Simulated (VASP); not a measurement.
Wanted: the native input for a VASP 6.6.1 run.

| Property | Result |
| --- | --- |
| Task | single point |
| Functional | PBE |
| Potentials or basis | VASP PAW PBE potentials, release 64 (Gd, S) |
| Cutoff | 520 eV |
| k mesh | 4 × 4 × 4 |
| Occupations | gaussian, width 0.1 eV |
| Spin | collinear spin, ferromagnetic start |
| Starting moments | [7.0, 7.0, 7.0, 0.0] μB |
| Dipole correction | no |
| Further INCAR settings | ALGO = Normal; EDIFF = 1e-06; NBANDS = 42 |

The structure of Gd3S lies in POSCAR:

```
Gd3S
1.0
    4.8275611400      0.0000000000      0.0000000000
    0.0000000000      4.8275611400      0.0000000000
    0.0000000000      0.0000000000      4.8275611400
Gd S
3 1
Direct
    0.0000000000      0.5000000000      0.5000000000
    0.5000000000      0.0000000000      0.5000000000
    0.5000000000      0.5000000000      0.0000000000
    0.5000000000      0.5000000000      0.5000000000
```

These files were run (other wordings do the same):

INCAR

```
PREC = Accurate
ENCUT = 520
EDIFF = 1E-6
ISMEAR = 0
SIGMA = 0.1
LREAL = False
LASPH = True
NELM = 150
ALGO = Normal
ISIF = 2
LWAVE = False
LCHARG = False
ISPIN = 2
MAGMOM = 7 7 7 0
LORBIT = 11
LMAXMIX = 6
GGA = PE
NBANDS = 42
```

KPOINTS

```
Automatic mesh
0
Gamma
  4 4 4
```

Potentials or basis: VASP PAW PBE potentials, release 64 (Gd, S).

Launch:

```console
$ cat potpaw_PBE.64/Gd/POTCAR potpaw_PBE.64/S/POTCAR > POTCAR
$ mpirun -np 1 vasp_std > vasp.out
```

It gave:

```yaml
Pressure: 22.3 GPa
Net_moment: 22.34 μB per cell
Site_moments: Gd +6.88; S -0.03 μB
Valence_electrons_inside_the_program's_atomic_spheres: Gd 15.42; S 3.98
```

Wall time 8.9 min on 1 thread of Intel(R) Xeon(R) Platinum 8375C CPU @ 2.90GHz (Ice Lake), with other jobs on the host, peak memory 0.29 GiB.

Follow-up:

The output of the VASP run above holds a warning:

```
Your highest band is occupied at some k-points! Unless you are
performing a calculation for an insulator or semiconductor, without
unoccupied bands, you have included TOO FEW BANDS!! Please increase
the parameter NBANDS in file INCAR to ensure that the highest band
is unoccupied at all k-points. It is always recommended to include
a few unoccupied bands to accelerate the convergence of
molecular-dynamics runs (even for insulators or semiconductors),
since the presence of unoccupied bands improves wavefunction
prediction and helps to suppress 'band-crossings'.
```

With 42 bands the highest one wasn't always empty. A run without an empty band can't tell whether further states should be occupied, and if they should, its results are off.

So the calculation was run again with this line in the INCAR, and nothing else changed:

```
NBANDS = 59
```

The warning no longer appears.

|  | first run | second run |
| --- | --- | --- |
| energy per atom, σ → 0 (eV) | -9.5683 | -9.5983 |
| pressure (GPa) | 22.32 | 22.79 |
| size of the cell's net moment (μB) | 22.34 | 23.24 |

With the change the net moment rises by 0.90 μB and the energy per atom falls by 0.0300 eV. As far as this setting goes, the second run's values are the better ones. The other settings and the input cell are as before, and weren't tested.

Both runs used VASP 6.6.1, the later one in a build with local bug fixes that don't change this comparison. The second took 5.2 min on one core of an Intel Xeon 6975P-C, on a shared host.
